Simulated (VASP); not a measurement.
# HfS2 (P-3m1) in VASP: G0W0 quasiparticle levels with PBEsol

Aim: the G0W0 quasiparticle levels of HfS2 with PBEsol.

Everything below comes from runs of VASP 6.6.1. Logs are shortened: lines on timing, memory, paths and dates and some standing lists are left out, and cuts for length are marked.

### 1 The cell of the first run

Symmetry: P-3m1, No. 164, trigonal system. The conventional cell has a = 3.640 Å, b = 3.640 Å, c = 6.056 Å, α = 90.00°, β = 90.00°, γ = 120.00°. Within 3.4 Å of Hf (site symmetry -3m) lie 6 S at 2.54 Å. Within 3.4 Å of S (site symmetry 3m) lie 3 Hf at 2.54 Å.

### 2 G0W0 quasiparticle levels, PBEsol

Input file POSCAR:

```
HfS2
1.0
    3.6396611425      0.0000000000      0.0000000000
   -1.8198305712      3.1520390106      0.0000000000
    0.0000000000      0.0000000000      6.0555600000
Hf S
1 2
Direct
    0.0000000000      0.0000000000      0.0000000000
    0.6666666667      0.3333333333      0.7639500000
    0.3333333333      0.6666666667      0.2360500000
```

Input file INCAR.step1:

```
ALGO = Normal
EDIFF = 1E-8
ENCUT = 500
GGA = PS
ISMEAR = 0
LASPH = T
LCHARG = F
LREAL = F
LWAVE = T
NELM = 60
PREC = Accurate
SIGMA = 0.01
```

Input file INCAR.step2:

```
ALGO = Exact
EDIFF = 1E-8
ENCUT = 500
GGA = PS
ISMEAR = 0
ISTART = 1
LASPH = T
LCHARG = F
LOPTICS = T
LREAL = F
LWAVE = T
NBANDS = 92
NELM = 1
PREC = Accurate
SIGMA = 0.01
```

Input file INCAR.step3:

```
ALGO = EVGW0
EDIFF = 1E-8
ENCUT = 500
ENCUTGW = 100.0
GGA = PS
ISMEAR = 0
ISTART = 1
LASPH = T
LCHARG = F
LREAL = F
LWAVE = F
NBANDS = 92
NBANDSGW = 20
NELMGW = 1
NOMEGA = 48
PREC = Accurate
PRECFOCK = Fast
SIGMA = 0.01
```

Input file KPOINTS:

```
k-points
0
Gamma
  3 3 2
```

Potentials or basis: VASP PAW PBE potentials, release 64 (Hf_sv_GW, S_GW).

On the command line:

```bash
$ cat potpaw_PBE.64/Hf_sv_GW/POTCAR potpaw_PBE.64/S_GW/POTCAR > POTCAR
$ cp INCAR.step1 INCAR
$ mpirun -np 1 vasp_std > vasp.out
$ cp INCAR.step2 INCAR
$ mpirun -np 1 vasp_std > vasp.out
$ cp INCAR.step3 INCAR
$ mpirun -np 1 vasp_std > vasp.out
```

OUTCAR:

```text
EDIFF = 1E-8
   ENCUT = 500
   ENCUTGW = 100.0
   GGA = PS
   ISMEAR = 0
   ISTART = 1
   LASPH = T
   LREAL = F
   NELMGW = 1
   PREC = Accurate
   PRECFOCK = Fast

 ion  position               nearest neighbor table
   1  0.000  0.000  0.000-   2 2.54   3 2.54   3 2.54   2 2.54   2 2.54   3 2.54
   2  0.667  0.333  0.764-   1 2.54   1 2.54   1 2.54
   3  0.333  0.667  0.236-   1 2.54   1 2.54   1 2.54

  LATTYP: Found a hexagonal cell.
 ALAT       =     3.6396611425
 C/A-ratio  =     1.6637702695

  Lattice vectors:

 A1 = (   3.6396611425,   0.0000000000,   0.0000000000)
 A2 = (  -1.8198305712,   3.1520390106,   0.0000000000)
 A3 = (   0.0000000000,   0.0000000000,   6.0555600000)

Analysis of symmetry for initial positions (statically):
=====================================================================
 Subroutine PRICEL returns:
 Original cell was already a primitive cell.

 Routine SETGRP: Setting up the symmetry group for a
 hexagonal supercell.

 Subroutine GETGRP returns: Found 12 space group operations
 (whereof 12 operations were pure point group operations)
 out of a pool of 24 trial point group operations.

The static configuration has the point symmetry D_3d.

Analysis of symmetry for dynamics (positions and initial velocities):
=====================================================================
 Subroutine PRICEL returns:
 Original cell was already a primitive cell.

 Routine SETGRP: Setting up the symmetry group for a
 hexagonal supercell.

 Subroutine GETGRP returns: Found 12 space group operations
 (whereof 12 operations were pure point group operations)
 out of a pool of 24 trial point group operations.

The dynamic configuration has the point symmetry D_3d.

 Subroutine INISYM returns: Found 12 space group operations
 (whereof 12 operations are pure point group operations),
 and found     1 'primitive' translations

----------------------------------------------------------------------------------------

                                     Primitive cell

  volume of cell :      69.4715

  direct lattice vectors                    reciprocal lattice vectors
     3.639661143  0.000000000  0.000000000     0.274750852  0.158627478  0.000000000
    -1.819830571  3.152039011  0.000000000     0.000000000  0.317254957  0.000000000
     0.000000000  0.000000000  6.055560000     0.000000000  0.000000000  0.165137493

  length of vectors
     3.639661143  3.639661142  6.055560000     0.317254957  0.317254957  0.165137493

  position of ions in fractional coordinates (direct lattice)
     0.000000000  0.000000000  0.000000000
     0.666666667  0.333333333  0.763950000
     0.333333333  0.666666667  0.236050000

  ion indices of the primitive-cell ions
   primitive index   ion index
                 1           1
                 2           2
                 3           3

----------------------------------------------------------------------------------------

 KPOINTS: k-points

Automatic generation of k-mesh.
 Grid dimensions read from file:
 generate k-points for:    3    3    2

 Generating k-lattice:

  Cartesian coordinates                     Fractional coordinates (reciprocal lattice)
     0.091583617  0.052875826  0.000000000     0.333333333  0.000000000  0.000000000
     0.000000000  0.105751652  0.000000000     0.000000000  0.333333333  0.000000000
     0.000000000  0.000000000  0.082568747     0.000000000  0.000000000  0.500000000

  Length of vectors
     0.105751652  0.105751652  0.082568747

  Shift w.r.t. Gamma in fractional coordinates (k-lattice)
     0.000000000  0.000000000  0.000000000

 Subroutine IBZKPT returns following result:
 ===========================================

 Found      6 irreducible k-points:

 Following reciprocal coordinates:
            Coordinates               Weight
  0.000000  0.000000  0.000000      1.000000
  0.333333  0.000000  0.000000      6.000000
  0.333333  0.333333  0.000000      2.000000
  0.000000  0.000000  0.500000      1.000000
  0.333333  0.000000  0.500000      6.000000
  0.333333  0.333333  0.500000      2.000000
   k-points           NKPTS =      6   k-points in BZ     NKDIM =     18   number of bands    NBANDS=     92
   number of dos      NEDOS =    301   number of ions     NIONS =      3
   total plane-waves  NPLWV =  37632
   dimension x,y,z NGX =    28 NGY =   28 NGZ =   48
   dimension x,y,z NGXF=    56 NGYF=   56 NGZF=   96
   ions per type =               1   2
   NGX,Y,Z   is equivalent  to a cutoff of  12.79, 12.79, 13.18 a.u.
   NGXF,Y,Z  is equivalent  to a cutoff of  25.58, 25.58, 26.36 a.u.
 SYSTEM =  unknown system
   PREC   = accura    normal or accurate (medium, high low for compatibility)
   ISTART =      1    job   : 0-new  1-cont  2-samecut
   ICHARG =      0    charge: 1-file 2-atom 10-const
   ISPIN  =      1    spin polarized calculation?
   LNONCOLLINEAR =      F non collinear calculations
   LSORBIT =      F    spin-orbit coupling
   LASPH  =      T    aspherical Exc in radial PAW
   ENCUT  =  500.0 eV  36.75 Ry    6.06 a.u.   6.64  6.64 11.04*2*pi/ulx,y,z
   NELM   =     60;   NELMIN=  2; NELMDL=  0     # of ELM steps
   EDIFF  = 0.1E-07   stopping-criterion for ELM
   LREAL  =      F    real-space projection
   EDIFFG = 0.1E-06   stopping-criterion for IOM
   NSW    =      0    number of steps for IOM
   IBRION =     -1    ionic relax: 0-MD 1-quasi-New 2-CG
   NFREE  =      0    steps in history (QN), initial steepest desc. (CG)
   ISIF   =      0    stress and relaxation
   ISYM   =      3    0-nonsym 1-usesym 2-fastsym
   POTIM  = 0.5000    time-step for ionic-motion
   TEBEG  =    0.0;   TEEND  =   0.0 temperature during run
   PSTRESS=    0.0 pullay stress
   NELECT =      24.0000    total number of electrons
   NUPDOWN=      -1.0000    fix difference up-down
   EMIN   =  10.00;   EMAX   =-10.00  energy-range for DOS
   EFERMI =   0.00;   METHOD = LEGACY
   ISMEAR =     0;   SIGMA  =   0.01  broadening in eV -4-tet -1-fermi 0-gaus
   EFERMI_NEDOS =   21; number of points for ismear=-14 and -15
   IALGO  =     38    algorithm
   IMIX   =      4    mixing-type and parameters
     AMIX     =   0.40;   BMIX     =  1.00
     AMIX_MAG =   1.60;   BMIX_MAG =  1.00
  volume/ion in A,a.u.               =      23.16       156.27
  Fermi-wavevector in a.u.,A,eV,Ry     =   1.148708  2.170743 17.953295  1.319530
  Thomas-Fermi vector in A             =   2.285382
   LORBIT       =      0    0 simple, 1 ext, 2 COOP (PROOUT), +10 PAW based schemes
   GGA     = PS    functional components
   LHFCALC =     T    Hartree Fock is set to
   PRECFOCK=fast      Normal, Fast or Accurate (Low or Medium for compatibility)
   ENCUT4O =  -1.0   cutoff for four orbital integrals eV
   NKREDX  =     1    reduce k-point grid by
   NKREDY  =     1    reduce k-point grid by
   NKREDZ  =     1    reduce k-point grid by
   AEXX    =    1.0000 exact exchange contribution
   HFSCREEN=    0.0000 screening length (either q_TF or 0.3 A-1)
   HFSCREENC=   0.0000 screening length for correlation (either q_TF or 0.3 A-1)
   ENCUTFOCK=  -1.0 apply spherical cutoff to Coloumb kernel
   IVDW    =     0    specifies the selected vdW correction
   LEPSILON=     F    determine dielectric tensor
   LRPA    =     F    only Hartree local field effects (RPA)
   LRPAFORCE           =     F    calculate RPA forces
   ENCUTGW             = 100.0    cutoff for response function in eV
   ENCUTGWSOFT         =  80.0    soft cutoff for Coulomb kernel in GW response function in eV
   ENCUTLF             =  -1.0    cutoff for local field effects
   NELMGW              =     1    number of iterations in solving QP/BSE equation
   NELMHF              =     1    number of iterations in the inner HF iteration
   NKREDLFX            =     1    NKREDLFY  =   1   NKREDLFZ  =   1
 non-spin polarized calculation
 Gauss-broadening in eV      SIGMA  =   0.01
  energy-cutoff  :      500.00
  volume of cell :       69.47
 maximum number of plane-waves:      1798
 NGX is ok and might be reduce to    28
  NGX = 14; NGY = 14; NGZ = 24
   NGX = 13   NGY = 13   NGZ = 23
 maximum number of plane-waves:       162
 NGX is ok and might be reduce to    14

 QP shifts <psi_nk| G(iteration)W_0 |psi_nk>: iteration 1
 for sc-GW calculations column KS-energies equals QP-energies in previous step
 and V_xc(KS)=  KS-energies - (<T + V_ion + V_H > + <T+V_H+V_ion>^1  + <V_x>^1)

 k-point   1 :       0.0000    0.0000    0.0000
  band No.  KS-energies  QP-energies   sigma(KS)   V_xc(KS)     V^pw_x(r,r')   Z            occupation Imag(sigma)

      1     -58.0221     -58.7198     -21.9481     -20.7524     -35.0676       0.5835       2.0000       2.5157
      2     -26.6726     -28.0924     -21.3213     -19.3097     -27.9683       0.7058       2.0000       0.9577
      3     -26.5191     -27.9179     -21.4173     -19.4428     -28.0440       0.7084       2.0000       0.8480
      4     -26.5191     -27.9179     -21.4173     -19.4428     -28.0440       0.7084       2.0000       0.8480
      5      -8.8990      -9.4691     -13.8582     -13.0481     -21.1610       0.7037       2.0000       1.8496
      6      -7.2081      -7.7354     -14.6403     -13.8908     -21.4211       0.7035       2.0000       1.5025
[... 12 lines left out ...]
     19       9.8240      10.5176      -8.9562      -9.8210      -4.8109       0.8020       0.0000      -0.3749
     20      13.5676      14.4574      -9.4750     -10.5875      -4.7970       0.7998       0.0000      -0.5602

 k-point   2 :       0.3333    0.0000    0.0000
  band No.  KS-energies  QP-energies   sigma(KS)   V_xc(KS)     V^pw_x(r,r')   Z            occupation Imag(sigma)

      1     -58.0174     -58.7224     -21.9545     -20.7563     -35.0672       0.5884       2.0000       2.5118
      2     -26.6635     -28.0746     -21.2997     -19.3035     -28.0457       0.7069       2.0000       0.9979
      3     -26.6440     -28.0717     -21.3565     -19.3394     -27.9897       0.7078       2.0000       0.8929
      4     -26.5515     -27.9556     -21.3973     -19.4133     -28.0526       0.7077       2.0000       0.8685
      5      -7.8982      -8.4345     -14.3287     -13.5643     -21.3092       0.7016       2.0000       1.6212
      6      -7.3216      -7.8180     -14.6416     -13.9315     -21.4874       0.6991       2.0000       1.5108
[... 12 lines left out ...]
     19      11.8751      12.7192     -10.1522     -11.2190      -5.5131       0.7912       0.0000      -0.5161
     20      13.0133      13.6123      -8.6536      -9.4052      -4.2059       0.7970       0.0000      -0.4725
[... 54 lines left out ...]
      3     -26.6441     -28.0673     -21.3558     -19.3391     -27.9881       0.7057       2.0000       0.8927
      4     -26.5515     -27.9531     -21.3972     -19.4133     -28.0528       0.7064       2.0000       0.8685
      5      -7.8146      -8.3332     -14.4030     -13.6619     -21.3715       0.6998       2.0000       1.5941
      6      -7.4129      -7.9298     -14.5544     -13.8170     -21.4093       0.7010       2.0000       1.5370
[... 12 lines left out ...]
     19      11.2288      11.9112      -9.6011     -10.4631      -5.1031       0.7917       0.0000      -0.4622
     20      13.5149      14.4536      -9.9183     -11.1046      -5.1187       0.7913       0.0000      -0.5847

 k-point   6 :       0.3333    0.3333    0.5000
  band No.  KS-energies  QP-energies   sigma(KS)   V_xc(KS)     V^pw_x(r,r')   Z            occupation Imag(sigma)

      1     -58.0151     -58.7222     -21.9575     -20.7583     -35.0670       0.5897       2.0000       2.5100
      2     -26.6507     -28.0682     -21.3177     -19.3165     -28.0569       0.7083       2.0000       0.9747
      3     -26.6507     -28.0682     -21.3177     -19.3165     -28.0569       0.7083       2.0000       0.9747
      4     -26.6315     -28.0607     -21.3719     -19.3544     -27.9880       0.7084       2.0000       0.8638
      5      -7.3209      -7.8107     -14.6723     -13.9726     -21.5182       0.7000       2.0000       1.5019
      6      -7.3209      -7.8107     -14.6723     -13.9726     -21.5182       0.7000       2.0000       1.5019
[... 12 lines left out ...]
     19      12.6711      13.4622     -11.0813     -12.0847      -6.2171       0.7885       0.0000      -0.5985
     20      12.8529      13.8072     -10.1145     -11.3178      -5.3243       0.7930       0.0000      -0.5855
```

It took 86 s on 1 thread of Intel Xeon Platinum 8488C (Sapphire Rapids), shared host; peak memory 0.75 GiB.

What came out:

| Quantity | Value |
| --- | --- |
| Quasiparticle gap | 2.47 eV |
| Least direct quasiparticle gap | 3.33 eV |
| Band gap of the starting levels on the mesh | 1.25 eV |
| Least direct gap of the starting levels on the mesh | 1.89 eV |

Caveat: the k points lie up to 0.66 Å⁻¹ apart; screening cutoff and mesh are small and nothing is extrapolated, so the quasiparticle values aren't converged; spin-orbit coupling is left out, which moves the levels of the heavy elements.

Follow-up:

There is a warning in the output of the VASP run above:

```
Automatic setting of frequency mesh for GW failed. Frequency mesh
properly not suitable for determining QP energies. Consider
increasing number of kpoints.
```

The frequency grid, with NOMEGA = 48 and OMEGAMAX left to VASP, is too coarse for a Kohn–Sham gap of 1.25 eV. By default VASP stretches the grid to reach the deepest valence level, and Hf_sv_GW holds deep semicore states, so few points are left for the transitions near the gap. The warning speaks of k-points, but it appears when OMEGAMAX/NOMEGA is more than about half the Kohn–Sham gap, and a denser frequency grid ends it on the same k mesh.

The run was repeated with these lines in the INCAR, and nothing else changed:

```
NOMEGA = 96
OMEGAMAX = 30
```

The warning no longer appears. A third run, with NOMEGA = 192, tests whether that is enough.

|  | first run | second run | third run |
| --- | --- | --- | --- |
| quasiparticle gap (eV) | 2.47 | 2.21 | 2.18 |
| least direct quasiparticle gap (eV) | 3.33 | 3.04 | 3.01 |

The coarse grid made the gap 0.26 eV wider than the second run's. Refining further moves it by only 0.03 eV, so about 2.18 eV is the value to keep from these settings. The k mesh, the bands and the response cutoff are unchanged, so this says nothing about their convergence.

All runs used VASP 6.6.1, the later ones in a build with local bug fixes that don't change this comparison. The second took 98 s on one core of an Intel Xeon 6975P-C, on a shared host.
